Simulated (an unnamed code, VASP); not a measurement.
## One calculation of Be3Ga, two programs

```
Be Ga
1.0
     3.38974    0.00000    0.00000
     0.00000    3.38974    0.00000
     0.00000    0.00000    3.35490
Be Ga
3 1
Direct
  0.00000 0.50000 0.50000
  0.50000 0.00000 0.50000
  0.50000 0.50000 0.00000
  0.00000 0.00000 0.00000
```

Alike in both runs: task relaxation of cell and atoms; functional PBE; k mesh 6 × 6 × 6; occupations gaussian, width 0.1 eV; no spin polarisation.

|  | VASP | unnamed code |
| --- | --- | --- |
| version | VASP 6.6.1 | unnamed code |
| potentials or method | VASP PAW PBE potentials, release 64 (Be, Ga_d) | scalar-relativistic, plane waves, PAW |
| plane-wave cutoff (eV) | 600 | 420 |
| valence electrons in the cell | 19 | 19 |

```csv
,VASP,unnamed code,unnamed code less VASP
"gap on the k mesh at the Fermi level, each at its own relaxed structure (eV)",none,none,-
relaxed volume (Å³/atom),10.56,10.57,+0.005
relaxed cell length with the largest relative difference (Å),3.482,3.483,+0.0015
energy change over the relaxation (meV/atom),-32,-31,+0.8
```

A gap of «none» marks a metal or a gap that the smearing closes.

Caveats: the bands computed are all filled at some k points, so no gap is given.

Run times:

|  | VASP | unnamed code |
| --- | --- | --- |
| wall time | not given | 7.6 s |
| run on | 1 core | 1 thread |
| processor | Intel Xeon 6975P-C (Granite Rapids) | Arm Neoverse V2 |
| launch command | `mpirun -np 1 vasp_std > vasp.out` | `dft run input.yaml --threads 1 --pin off --max-ram 2560MiB --backend cpu --events-out ev --progress --plain --runs-dir out` |

Each time is that of a single run on a host shared with other jobs, which can slow it. The unnamed code's time covers its whole relaxation, of 5 steps. The unnamed code was a development build.

A second look at the settings:

There is a warning in the output of the VASP run above:

```
Your highest band is occupied at some k-points! Unless you are
performing a calculation for an insulator or semiconductor, without
unoccupied bands, you have included TOO FEW BANDS!! Please increase
the parameter NBANDS in file INCAR to ensure that the highest band
is unoccupied at all k-points. It is always recommended to include
a few unoccupied bands to accelerate the convergence of
molecular-dynamics runs (even for insulators or semiconductors),
since the presence of unoccupied bands improves wavefunction
prediction and helps to suppress 'band-crossings'.
```

With 13 bands the highest one wasn't always empty. A run without an empty band can't tell whether further states should be occupied, and if they should, its results are off.

The run was repeated with this line in the INCAR, all else as before:

```
NBANDS = 19
```

The warning no longer appears.

|  | first run | second run |
| --- | --- | --- |
| relaxed volume per atom (Å³) | 10.56 | 10.60 |
| relaxed length of the first cell vector (Å) | 3.483 | 3.492 |
| relaxed length of the third cell vector (Å) | 3.482 | 3.478 |

Here the values hardly move, which could only be known by checking.

Both runs used VASP 6.6.1, the later one in a build with local bug fixes.
